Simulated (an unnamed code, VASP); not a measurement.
## SiO2 in two plane-wave programs

Aim: how closely do two programs agree when they are given the same cell, functional and k mesh? The cell is taken from a series of runs on this material, whose earlier steps may have relaxed, scaled, displaced or heated it; both programs get it as it stands.

Program: the unnamed code. Level of theory: plane waves, with VASP 6.6.1 beside it; PBEsol. Results are calculated unless marked as measured.

**1. The starting structure**

The cell holds 3 atoms: 1 Si and 2 O. Cell: a = 2.812 Å, b = 2.712 Å, c = 28.308 Å, α = 90.0°, β = 90.0°, γ = 121.2°. Vacuum lies along c.

Structure file:

```cif
data_structure
_symmetry_space_group_name_H-M 'P 1'
_symmetry_Int_Tables_number 1
_cell_length_a 2.8122
_cell_length_b 2.7124
_cell_length_c 28.3080
_cell_angle_alpha 90.000
_cell_angle_beta 90.000
_cell_angle_gamma 121.225
_cell_volume 184.65
loop_
_atom_site_label
_atom_site_type_symbol
_atom_site_fract_x
_atom_site_fract_y
_atom_site_fract_z
_atom_site_occupancy
Si1 Si 0.00000 0.00000 0.35326 1
O2 O 0.33091 0.66181 0.38485 1
O3 O 0.66909 0.33819 0.32166 1
```

**2. VASP: zone-centre phonons, PBEsol, pair 1**

Second derivatives magnify differences that forces hide, and they need a tight electronic threshold.

Lines of VASP's logs that name or quote its potential files are left out.

INCAR reads:

```
SYSTEM = SiO2
PREC = Accurate
ENCUT = 600
EDIFF = 1E-08
NELM = 120
ISMEAR = 0
SIGMA = 0.01
LREAL = .FALSE.
ALGO = Normal
GGA = PS
NBANDS = 14
LORBIT = 11
LWAVE = .FALSE.
LCHARG = .FALSE.
ISIF = 2
LDIPOL = .TRUE.
IDIPOL = 3
DIPOL = 0.5 0.5 0.353
LVHAR = .TRUE.
IBRION = 8
LASPH = .TRUE.
GGA_COMPAT = .FALSE.
EFERMI = MIDGAP
NELMDL = -8
KPAR = 2
```

POSCAR reads:

```
SiO2
1.0
    2.8122374885      0.0000000000      0.0000000000
   -1.4061187442      2.3194943871      0.0000000000
    0.0000000000      0.0000000000     28.3080000000
Si O
1 2
Direct
    0.0000000000      0.0000000000      0.3532570298
    0.3309064878      0.6618129756      0.3848542010
    0.6690935122      0.3381870244      0.3216598586
```

KPOINTS reads:

```
Automatic mesh
0
Gamma
12 12 1
0 0 0
```

The projector-augmented-wave data sets are Si and O (PBE family, release 64).

Command:

```console
$ mpirun -np 2 vasp_std
```

Numbers of over 12 decimals in the logs are rounded to 6 here.

What it wrote:

```text
[banner, memory and clock lines left out]
running    2 mpi-ranks, on    1 nodes
 distrk:  each k-point on    1 cores,    2 groups
 distr:  one band on    1 cores,    1 groups

 POSCAR found type information on POSCAR SiO
 POSCAR found :  2 types and       3 ions
|                                                                             |
|               ----> ADVICE to this user running VASP <----                  |
|                                                                             |
|     You enforced a specific xc type in the INCAR file but a different       |
|     [... a line on the potential file left out ...]
|     I HOPE YOU KNOW WHAT YOU ARE DOING!                                     |
|                                                                             |

 LDA part: xc-table for (Slater+PW92), standard interpolation
 POSCAR, INCAR and KPOINTS ok, starting setup
 FFT: planning ... GRIDC
 FFT: planning ... GRID_SOFT
 FFT: planning ... GRID
 WAVECAR not read
 entering main loop
       N       E                     dE             d eps       ncg     rms          rms(c)
DAV:   1     0.165231978911E+03    0.16523E+03   -0.63836E+03  1244   0.940E+02
DAV:   2    -0.856073835167E+01   -0.17379E+03   -0.15180E+03  2176   0.200E+02
DAV:   3    -0.256060778576E+02   -0.17045E+02   -0.16940E+02  1654   0.887E+01
DAV:   4    -0.259016986176E+02   -0.29562E+00   -0.29517E+00  1564   0.132E+01
DAV:   5    -0.259073241559E+02   -0.56255E-02   -0.56240E-02  1642   0.169E+00
DAV:   6    -0.259074834134E+02   -0.15926E-03   -0.15923E-03  1612   0.280E-01
DAV:   7    -0.259074889435E+02   -0.55301E-05   -0.55276E-05  1666   0.469E-02
DAV:   8    -0.259074891602E+02   -0.21676E-06   -0.21673E-06  1600   0.888E-03    0.111E+01
DAV:   9    -0.239137755593E+02    0.19937E+01   -0.59920E+00  1582   0.198E+01    0.527E+00
DAV:  10    -0.239082043570E+02    0.55712E-02   -0.40746E-01  1624   0.419E+00    0.201E+00
DAV:  11    -0.238970868243E+02    0.11118E-01   -0.20026E-02  1618   0.139E+00    0.745E-01
DAV:  12    -0.238944723344E+02    0.26145E-02   -0.60920E-03  1642   0.707E-01    0.145E-01
DAV:  13    -0.238943289697E+02    0.14336E-03   -0.77053E-04  1668   0.205E-01    0.560E-02
DAV:  14    -0.238942605550E+02    0.68415E-04   -0.26116E-04  1606   0.132E-01    0.219E-02
[...]
DAV:  21    -0.238949369670E+02   -0.14307E-04   -0.47411E-07  1522   0.283E-03    0.343E-04
DAV:  22    -0.238949424296E+02   -0.54626E-05   -0.78148E-08  1566   0.148E-03    0.212E-04
DAV:  23    -0.238949447631E+02   -0.23335E-05   -0.47787E-08  1452   0.731E-04    0.835E-05
DAV:  24    -0.238949456195E+02   -0.85638E-06   -0.50752E-09  1286   0.350E-04    0.619E-05
DAV:  25    -0.238949457409E+02   -0.12145E-06   -0.41602E-10  1226   0.127E-04    0.182E-05
DAV:  26    -0.238949458142E+02   -0.73229E-07   -0.39777E-10  1160   0.102E-04    0.170E-05
DAV:  27    -0.238949458250E+02   -0.10844E-07   -0.59207E-11  1238   0.593E-05    0.569E-06
DAV:  28    -0.238949458305E+02   -0.54614E-08    0.28071E-11  1070   0.318E-05
   1 F= -.23894946E+02 E0= -.23894946E+02  d E =0.000000E+00
 Linear response reoptimize wavefunctions to high precision
DAV:   1    -0.238949458319E+02   -0.14675E-08    0.47012E-11  1148   0.181E-05
DAV:   2    -0.238949458319E+02    0.25466E-10    0.57156E-11  1280   0.590E-06
 Linear response DOF=           6
 Linear response progress:
  Degree of freedom:   1/  6
       N       E                     dE             d eps       ncg     rms          rms(c)
RMM:   1    -0.162233894370E-01   -0.16223E-01    0.13621E-02  3069   0.124E+00
RMM:   2    -0.135971294603E-01    0.26263E-02   -0.13276E-03  2205   0.269E-01    0.133E-01
RMM:   3    -0.135530738414E-01    0.44056E-04   -0.70437E-05  2079   0.549E-02    0.792E-02
RMM:   4    -0.135894502870E-01   -0.36376E-04   -0.68755E-05  2221   0.560E-02    0.457E-03
RMM:   5    -0.135644896369E-01    0.24961E-04   -0.21061E-06  2256   0.974E-03    0.123E-03
RMM:   6    -0.135610765034E-01    0.34131E-05   -0.10120E-07  2400   0.192E-03    0.488E-04
RMM:   7    -0.135598049869E-01    0.12715E-05   -0.94652E-09  2369   0.687E-04    0.899E-05
RMM:   8    -0.135595406597E-01    0.26433E-06    0.44577E-10  2393   0.173E-04    0.385E-05
RMM:   9    -0.135597936601E-01   -0.25300E-06   -0.12212E-10  2356   0.823E-05    0.403E-06
RMM:  10    -0.135597969715E-01   -0.33114E-08   -0.10937E-09  2470   0.326E-05    0.200E-06
 first order change of Fermi-energy   0.38500E-04
 force on displaced ion       1 direction 1 : -11.831   0.000   0.000
 Linear response progress:
  Degree of freedom:   2/  6
       N       E                     dE             d eps       ncg     rms          rms(c)
RMM:   1    -0.156964594886E-01   -0.15696E-01    0.22101E-02  3030   0.126E+00
RMM:   2    -0.137190578436E-01    0.19774E-02   -0.11561E-03  2202   0.263E-01    0.163E-01
RMM:   3    -0.136445759725E-01    0.74482E-04   -0.15997E-04  2296   0.830E-02    0.946E-02
RMM:   4    -0.136701829778E-01   -0.25607E-04   -0.71008E-05  2325   0.599E-02    0.138E-02
RMM:   5    -0.136734401816E-01   -0.32572E-05   -0.27311E-06  2429   0.110E-02    0.327E-03
RMM:   6    -0.136589537934E-01    0.14486E-04   -0.72400E-07  2296   0.570E-03    0.740E-04
RMM:   7    -0.136578675856E-01    0.10862E-05   -0.94952E-09  2400   0.120E-03    0.331E-04
[...]
RMM:  12    -0.368093979420E-01    0.96215E-06   -0.17535E-06  2508   0.117E-03    0.192E-04
RMM:  13    -0.368052811864E-01    0.41168E-05   -0.64251E-07  2506   0.993E-04    0.891E-05
RMM:  14    -0.368013012251E-01    0.39800E-05   -0.39532E-08  2499   0.503E-04    0.724E-05
RMM:  15    -0.367981782590E-01    0.31230E-05   -0.18987E-07  2499   0.349E-04    0.318E-05
RMM:  16    -0.367969758661E-01    0.12024E-05    0.80035E-09  2468   0.190E-04    0.249E-05
RMM:  17    -0.367962892848E-01    0.68658E-06   -0.20951E-07  2483   0.121E-04    0.489E-06
RMM:  18    -0.367961155420E-01    0.17374E-06    0.31181E-08  2474   0.729E-05    0.783E-06
RMM:  19    -0.367960400607E-01    0.75481E-07    0.43569E-08  2470   0.398E-05    0.123E-06
RMM:  20    -0.367960266684E-01    0.13392E-07   -0.33700E-08  2354   0.232E-05    0.970E-07
RMM:  21    -0.367960297075E-01   -0.30392E-08   -0.33553E-08  2287   0.178E-05    0.503E-07
 first order change of Fermi-energy   0.91092E-01
 force on displaced ion       1 direction 3 :  -0.000  -3.567 -37.513
 Linear response progress:
  Degree of freedom:   4/  6
       N       E                     dE             d eps       ncg     rms          rms(c)
RMM:   1    -0.354276140412E+00   -0.35428E+00    0.33294E-01  4351   0.440E+00
RMM:   2    -0.348390959289E+00    0.58852E-02   -0.11080E-02  3661   0.702E-01    0.198E-01
RMM:   3    -0.349725319276E+00   -0.13344E-02   -0.71437E-04  3172   0.197E-01    0.109E-01
RMM:   4    -0.351778848809E+00   -0.20535E-02   -0.62699E-04  3323   0.179E-01    0.199E-02
RMM:   5    -0.351655319276E+00    0.12353E-03   -0.32770E-05  3889   0.391E-02    0.268E-03
RMM:   6    -0.351646417406E+00    0.89019E-05   -0.83548E-07  4231   0.710E-03    0.115E-03
RMM:   7    -0.351649080865E+00   -0.26635E-05   -0.58446E-08  4248   0.159E-03    0.140E-04
RMM:   8    -0.351651415121E+00   -0.23343E-05   -0.20182E-08  4279   0.376E-04    0.762E-05
RMM:   9    -0.351651082946E+00    0.33218E-06   -0.43700E-08  4229   0.173E-04    0.283E-05
RMM:  10    -0.351651737088E+00   -0.65414E-06   -0.62935E-08  4117   0.109E-04    0.345E-06
RMM:  11    -0.351651762673E+00   -0.25585E-07    0.33321E-09  4274   0.752E-05    0.156E-06
RMM:  12    -0.351651776709E+00   -0.14036E-07    0.69361E-08  4155   0.697E-05    0.331E-07
RMM:  13    -0.351651778003E+00   -0.12939E-08    0.20310E-08  3840   0.688E-05    0.153E-07
 first order change of Fermi-energy   0.10893E-03
 force on displaced ion       2 direction 1 : -10.767  -0.002  -0.005
 Linear response progress:
  Degree of freedom:   5/  6
       N       E                     dE             d eps       ncg     rms          rms(c)
RMM:   1    -0.353845481192E+00   -0.35385E+00    0.33503E-01  2535   0.441E+00
RMM:   2    -0.347542610523E+00    0.63029E-02   -0.12407E-02  2176   0.722E-01    0.205E-01
RMM:   3    -0.348932322588E+00   -0.13897E-02   -0.74652E-04  1849   0.200E-01    0.113E-01
RMM:   4    -0.351021391311E+00   -0.20891E-02   -0.60566E-04  2026   0.176E-01    0.203E-02
RMM:   5    -0.350977497910E+00    0.43893E-04   -0.30179E-05  2389   0.370E-02    0.619E-03
RMM:   6    -0.350908379733E+00    0.69118E-04   -0.13722E-06  2297   0.948E-03    0.123E-03
RMM:   7    -0.350922851592E+00   -0.14472E-04   -0.10400E-07  2464   0.228E-03    0.460E-04
RMM:   8    -0.350921038276E+00    0.18133E-05   -0.10199E-08  2426   0.579E-04    0.866E-05
RMM:   9    -0.350920441348E+00    0.59693E-06   -0.31156E-09  2449   0.168E-04    0.456E-05
RMM:  10    -0.350921057377E+00   -0.61603E-06   -0.30285E-09  2446   0.130E-04    0.159E-05
RMM:  11    -0.350921041672E+00    0.15706E-07   -0.25914E-09  2461   0.860E-05    0.117E-05
RMM:  12    -0.350920941382E+00    0.10029E-06   -0.44671E-09  2477   0.152E-04    0.533E-06
RMM:  13    -0.350920963148E+00   -0.21766E-07   -0.28223E-09  2495   0.776E-05    0.300E-06
RMM:  14    -0.350920923512E+00    0.39636E-07   -0.51640E-09  2454   0.645E-05    0.152E-06
RMM:  15    -0.350920925747E+00   -0.22352E-08   -0.13252E-08  2398   0.606E-05    0.114E-06
 first order change of Fermi-energy  -0.19757E+00
 force on displaced ion       2 direction 2 :  -0.000 -13.947  -1.477
 Linear response progress:
  Degree of freedom:   6/  6
       N       E                     dE             d eps       ncg     rms          rms(c)
RMM:   1    -0.433628163441E+00   -0.43363E+00    0.17485E-01  3126   0.452E+00
RMM:   2    -0.397960240914E+00    0.35668E-01   -0.18714E-02  2333   0.102E+00    0.259E-01
RMM:   3    -0.398401632127E+00   -0.44139E-03   -0.37666E-03  2297   0.388E-01    0.111E-01
[... 6 lines left out ...]
RMM:  10    -0.399521575347E+00   -0.18061E-05   -0.29931E-07  2467   0.197E-03    0.296E-04
RMM:  11    -0.399520532084E+00    0.10433E-05   -0.18230E-07  2496   0.138E-03    0.220E-04
RMM:  12    -0.399515929677E+00    0.46024E-05   -0.33454E-08  2506   0.825E-04    0.932E-05
RMM:  13    -0.399513494814E+00    0.24349E-05   -0.58307E-09  2497   0.404E-04    0.847E-05
RMM:  14    -0.399510575536E+00    0.29193E-05    0.20370E-07  2500   0.325E-04    0.279E-05
RMM:  15    -0.399509578540E+00    0.99700E-06    0.52715E-08  2490   0.163E-04    0.187E-05
RMM:  16    -0.399508605595E+00    0.97294E-06    0.69118E-08  2484   0.153E-04    0.677E-06
RMM:  17    -0.399508450916E+00    0.15468E-06    0.52986E-08  2484   0.102E-04    0.402E-06
RMM:  18    -0.399508326021E+00    0.12489E-06    0.72373E-08  2491   0.942E-05    0.249E-06
RMM:  19    -0.399508439172E+00   -0.11315E-06    0.64009E-08  2429   0.767E-05    0.112E-06
RMM:  20    -0.399508493431E+00   -0.54259E-07    0.73711E-08  2395   0.630E-05    0.128E-06
RMM:  21    -0.399508553282E+00   -0.59852E-07    0.56259E-08  2372   0.606E-05    0.435E-07
RMM:  22    -0.399508584304E+00   -0.31022E-07    0.40543E-08  2371   0.589E-05    0.310E-07
RMM:  23    -0.399508592593E+00   -0.82890E-08    0.45862E-08  2251   0.577E-05    0.270E-07
 first order change of Fermi-energy  -0.27680E+01
 force on displaced ion       2 direction 3 :  -0.000  -1.529 -29.573
 Linear response finished
```

Hardware: 2 MPI ranks of AMD EPYC 9R45 (Zen 5), shared host.

OUTCAR, selected parts (step 2):

```text
ion  position               nearest neighbor table
   1  0.000  0.000  0.353-   3 1.78   2 1.78   3 1.84   2 1.84   3 1.84   2 1.84
   2  0.331  0.662  0.385-   1 1.78   1 1.84   1 1.84
   3  0.669  0.338  0.322-   1 1.78   1 1.84   1 1.84

  LATTYP: Found a base centered orthorhombic cell.
 ALAT       =     2.8122374885
 B/A-ratio  =     1.6495721976
 C/A-ratio  =    10.0660062017

 Subroutine GETGRP returns: Found  4 space group operations
 (whereof  2 operations were pure point group operations)

The static configuration has the point symmetry C_1h.
 The point group associated with its full space group is C_2h.

 Found     43 irreducible k-points:

   k-points           NKPTS =     43   k-points in BZ     NKDIM =     43   number of bands    NBANDS=     14

   dimension x,y,z NGX =    24 NGY =   24 NGZ =  240
   dimension x,y,z NGXF=    48 NGYF=   48 NGZF=  480

   ENCUT  =  600.0 eV  44.10 Ry    6.64 a.u.   5.62  5.42 56.54*2*pi/ulx,y,z

   NELECT =      16.0000    total number of electrons

 k-points in reciprocal lattice and weights: Automatic mesh
   0.00000000  0.00000000  0.00000000       0.007
   0.08333333  0.00000000  0.00000000       0.028
   0.16666667 -0.00000000  0.00000000       0.028
   0.25000000  0.00000000  0.00000000       0.028
   0.33333333  0.00000000  0.00000000       0.028
   0.41666667  0.00000000  0.00000000       0.028
   0.50000000  0.00000000  0.00000000       0.014
   0.00000000  0.08333333  0.00000000       0.014
   0.08333333  0.08333333  0.00000000       0.028
[...]
0.16666667  0.41666667  0.00000000       0.014
   0.00000000  0.50000000  0.00000000       0.007

 dipolmoment           0.000000      0.000000      0.000000 electrons x Angstroem

 average (electrostatic) potential at core
       1 -94.8726       2 -80.3960       3 -80.3960

  Total       -3.7528415     -0.7327222     -0.0339135     -0.0000000      0.0335139      0.0000000
  in kB      -32.5623916     -6.3576325     -0.2942585     -0.0000000      0.2907913      0.0000000
  external PRESSURE =     -13.0714275 kB  Pullay stress =       0.0000000 kB

  energy-cutoff  :      600.00
  volume of cell :      184.65
      direct lattice vectors                 reciprocal lattice vectors
     2.812237489  0.000000000  0.000000000     0.355588745  0.215564221  0.000000000
    -1.406118744  2.319494387  0.000000000     0.000000000  0.431128441  0.000000000
     0.000000000  0.000000000 28.308000000     0.000000000  0.000000000  0.035325703

 POSITION                                       TOTAL-FORCE (eV/Angst)
 -----------------------------------------------------------------------------------
      0.00000      0.00000     10.00000         0.000000     -0.000000      0.000000
      0.00000      1.53507     10.89445         0.000000      0.018618      0.030096
      1.40612      0.78442      9.10555        -0.000000     -0.018618     -0.030096
 -----------------------------------------------------------------------------------
    total drift:                                0.000000     -0.000002     -0.000000

 Eigenvectors and eigenvalues of the dynamical matrix
 ----------------------------------------------------

   1 f  =   29.328534 THz   184.276612 2PiTHz  978.294582 cm-1   121.293015 meV
             X         Y         Z           dx          dy          dz
      0.000000  0.000000 10.000000    -0.000000   -0.078013   -0.624974
      0.000000  1.535071 10.894453     0.000000    0.051679    0.546800
      1.406119  0.784423  9.105547     0.000000    0.051679    0.546800

   2 f  =   19.888673 THz   124.964215 2PiTHz  663.414708 cm-1    82.252904 meV
             X         Y         Z           dx          dy          dz
      0.000000  0.000000 10.000000    -0.000000    0.000000    0.000000
      0.000000  1.535071 10.894453     0.000000    0.107521    0.698884
      1.406119  0.784423  9.105547    -0.000000   -0.107521   -0.698884

   3 f  =   17.440183 THz   109.579905 2PiTHz  581.741903 cm-1    72.126771 meV
             X         Y         Z           dx          dy          dz
      0.000000  0.000000 10.000000     0.000000    0.725309   -0.049327
      0.000000  1.535071 10.894453    -0.000000   -0.480613    0.068975
      1.406119  0.784423  9.105547    -0.000000   -0.480613    0.068975

   4 f  =   16.681368 THz   104.812127 2PiTHz  556.430544 cm-1    68.988564 meV
             X         Y         Z           dx          dy          dz
      0.000000  0.000000 10.000000     0.000000   -0.000000    0.000000
      0.000000  1.535071 10.894453    -0.000000   -0.698884    0.107521
      1.406119  0.784423  9.105547     0.000000    0.698884   -0.107521

   5 f  =   15.442535 THz    97.028310 2PiTHz  515.107527 cm-1    63.865165 meV
             X         Y         Z           dx          dy          dz
      0.000000  0.000000 10.000000    -0.000000   -0.000000    0.000000
      0.000000  1.535071 10.894453    -0.707107    0.000000   -0.000000
      1.406119  0.784423  9.105547     0.707107   -0.000000    0.000000

   6 f  =   13.907554 THz    87.383738 2PiTHz  463.906061 cm-1    57.516995 meV
             X         Y         Z           dx          dy          dz
      0.000000  0.000000 10.000000     0.729580   -0.000000    0.000000
      0.000000  1.535071 10.894453    -0.483587    0.000000   -0.000000
      1.406119  0.784423  9.105547    -0.483587    0.000000   -0.000000

   7 f/i=    0.002463 THz     0.015474 2PiTHz    0.082146 cm-1     0.010185 meV
             X         Y         Z           dx          dy          dz
      0.000000  0.000000 10.000000     0.000000    0.683784    0.000069
      0.000000  1.535071 10.894453     0.000000    0.515965    0.000053
      1.406119  0.784423  9.105547     0.000000    0.515965    0.000053

   8 f/i=    0.004077 THz     0.025613 2PiTHz    0.135977 cm-1     0.016859 meV
             X         Y         Z           dx          dy          dz
      0.000000  0.000000 10.000000     0.683896   -0.000000   -0.000000
      0.000000  1.535071 10.894453     0.515891   -0.000000   -0.000000
      1.406119  0.784423  9.105547     0.515891   -0.000000   -0.000000

   9 f/i=    4.113932 THz    25.848598 2PiTHz  137.226004 cm-1    17.013848 meV
             X         Y         Z           dx          dy          dz
      0.000000  0.000000 10.000000    -0.000000   -0.016719    0.779085
      0.000000  1.535071 10.894453     0.000000    0.010981    0.443004
      1.406119  0.784423  9.105547     0.000000    0.010981    0.443004

 ELASTIC MODULI CONTR FROM IONIC RELAXATION (kBar)
 Direction    XX          YY          ZZ          XY          YZ          ZX
 --------------------------------------------------------------------------------
 XX         -85.2240    -67.9154   -151.5193     -0.0000    -79.8757     -0.0000
 YY         -67.9154    -84.9904   -173.7230     -0.0000      9.9055      0.0000
 ZZ        -151.5193   -173.7230   -360.3045     -0.0000    -15.7677     -0.0000
 XY          -0.0000     -0.0000     -0.0000    -31.8213      0.0000    -83.4285
 YZ         -79.8757      9.9055    -15.7677      0.0000   -250.1531     -0.0000
 ZX          -0.0000      0.0000     -0.0000    -83.4285     -0.0000   -218.7311
 --------------------------------------------------------------------------------

 vacuum level on the upper side and lower side of the slab         1.993         1.993
```

The gap is read on the k-mesh alone, so it is an upper bound where the band edges lie off the mesh. Energies printed during the response cycles are not total energies of the cell. The PAW data sets were made with PBE, which is usual practice but a small mismatch for other functionals.

**Going back: the dipole correction in a response run**

The input of VASP's phonon run in step 2 combines linear response (IBRION = 8) with the dipole correction (LDIPOL). VASP doesn't warn of that, but in this version the combination can spoil the modes that move atoms along the normal. The modes show it: a free slab can be moved in any direction at no cost, so three of them must be zero, yet only two lie within 10 cm⁻¹ of zero.

The rerun leaves the dipole correction out. Changes to INCAR:

```diff
-LDIPOL = .TRUE.
-IDIPOL = 3
-DIPOL = 0.5 0.5 0.353
-LVHAR = .TRUE.
-KPAR = 2
+KPAR = 4
```

KPAR shares the k points among the ranks. The runs side by side:

| run | LDIPOL |
| --- | --- |
| first run | on |
| rerun | off |
| finite displacements | on |

The modes in cm⁻¹, with imaginary ones negative and each column sorted, so that a row need not be the same vibration throughout:

| no. | first run | rerun | finite displacements |
| --- | --- | --- | --- |
| 1 | -137.2 | -0.1 | -0.1 |
| 2 | -0.1 | -0.1 | 0.0 |
| 3 | -0.1 | 0.0 | 0.0 |
| 4 | 463.9 | 463.9 | 464.0 |
| 5 | 515.1 | 515.1 | 514.8 |
| 6 | 556.4 | 556.4 | 556.3 |
| 7 | 581.7 | 579.6 | 579.9 |
| 8 | 663.4 | 661.0 | 661.0 |
| 9 | 978.3 | 900.7 | 907.5 |

Finite displacements (IBRION = 6) are an independent check, and do work with the dipole correction. Row by row, the rerun and that check differ by at most 6.8 cm⁻¹. The first run was on 2 MPI ranks of AMD EPYC 9R45 (Zen 5), shared host. The new runs used another build of VASP 6.6.1, on 4 MPI ranks of AMD EPYC (Zen 4) in a virtual machine, shared host.

Row by row, the first run and the rerun differ most at no. 1 (-137.2 against -0.1 cm⁻¹) and no. 9 (978.3 against 900.7 cm⁻¹). The new values replace the first ones. The other numbers above are still those of the first settings.

(Part 1 of 3 ends here.)

[Lines on the potential files, build, host, timing and source positions are cut from VASP's logs without a mark.]

[Logs are printed without paths, hosts, clocks, repeated set-up lines and the standing remarks that a program may print on its own settings, such as how far it seeks lower states.]

[Hosts, paths, dates, database ids (printed as entryN), source tags and the programs' standing remarks are cut or masked in the printed files.]

[VASP runs that did not converge can be left out without a line of their own.]
